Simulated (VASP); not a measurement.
Write the native input for VASP 6.6.1 that does the following.

```
Task                   : single point
Functional             : LDA
Potentials or basis    : VASP PAW LDA potentials, release 64 (Mg_sv, O)
Cutoff                 : 600 eV
k mesh                 : 10 × 10 × 10
Occupations            : gaussian, width 0.05 eV
Spin                   : no spin polarisation
Dipole correction      : no
Further INCAR settings : ALGO = Normal; EDIFF = 1e-06; NBANDS = 15
```

The structure of MgO lies in POSCAR:

```
MgO
1.0
    0.0000000000      2.1351500000      2.1351500000
    2.1351500000      0.0000000000      2.1351500000
    2.1351500000      2.1351500000      0.0000000000
Mg O
1 1
Direct
    0.0000000000      0.0000000000      0.0000000000
    0.5146359741      0.5146359741      0.4853640259
```

This cell differs from its parent crystal: all O atoms moved +0.062 Å, as atom 2 along Cartesian [0 0 1].

The input as run:

INCAR

```
PREC     = Accurate       # precision mode
ENCUT    = 600            # plane-wave cutoff, eV
EDIFF    = 1E-6           # SCF threshold, eV
ISMEAR   = 0              # smearing method
SIGMA    = 0.05           # smearing width, eV
LREAL    = F              # projectors in reciprocal space
LASPH    = T              # aspherical terms in the spheres
NELM     = 120            # most SCF steps
ALGO     = Normal         # electronic algorithm
ISIF     = 2              # what is computed and relaxed
LWAVE    = F              # write WAVECAR
LCHARG   = F              # write CHGCAR
NBANDS   = 15             # bands
GGA_COMPAT= F
```

KPOINTS

```
Automatic mesh
0
Gamma
  10 10 10
```

Potentials or basis: VASP PAW LDA potentials, release 64 (Mg_sv, O).

The run is started by

```bash
$ cat potpaw_LDA.64/Mg_sv/POTCAR potpaw_LDA.64/O/POTCAR > POTCAR
$ mpirun -np 1 vasp_std > vasp.out
```

Results of the run:

```json
{"Pressure": "-11.1 GPa", "Largest force": "0.267 eV/Å", "Band gap on the k mesh": "4.29 eV, direct"}
```

Caveat: the cell differs from its parent crystal (all O atoms moved +0.062 Å, as atom 2 along Cartesian [0 0 1]); the cutoff is under 1.25 times the usual one of these potentials, so pressure, stress and relaxed cells hold a basis-set (Pulay) error.

It took 8.6 s on 1 thread of Intel(R) Xeon(R) 6975P-C (Granite Rapids), on a shared host, peak memory 0.14 GiB.

A second look at the settings:

There is a fault in the input of the VASP run above. ENCUT = 600 eV leaves little margin over the default cutoff (ENMAX) of the Mg_sv potential. An incomplete basis shows most in the stress, where it acts as a false pressure (Pulay stress), and so also in a relaxed cell. The usual choice for stresses is about 1.3 times the largest ENMAX.

So the calculation was run again with this line in the INCAR, and nothing else changed:

```
ENCUT = 650
```

|  | first run | second run |
| --- | --- | --- |
| pressure (GPa) | -11.11 | -11.45 |
| gap on the k mesh (eV) | 4.29 | 4.29 |
| largest force on an atom (eV/Å) | 0.267 | 0.266 |

With the change the pressure falls by 0.34 GPa. As far as this setting goes, the second run's values are the better ones. The other settings and the input cell are as before, and weren't tested.

Both runs used VASP 6.6.1, the later one in a build with local bug fixes that don't change this comparison. The second took 15 s on one core of an Intel Xeon 6975P-C, on a shared host.
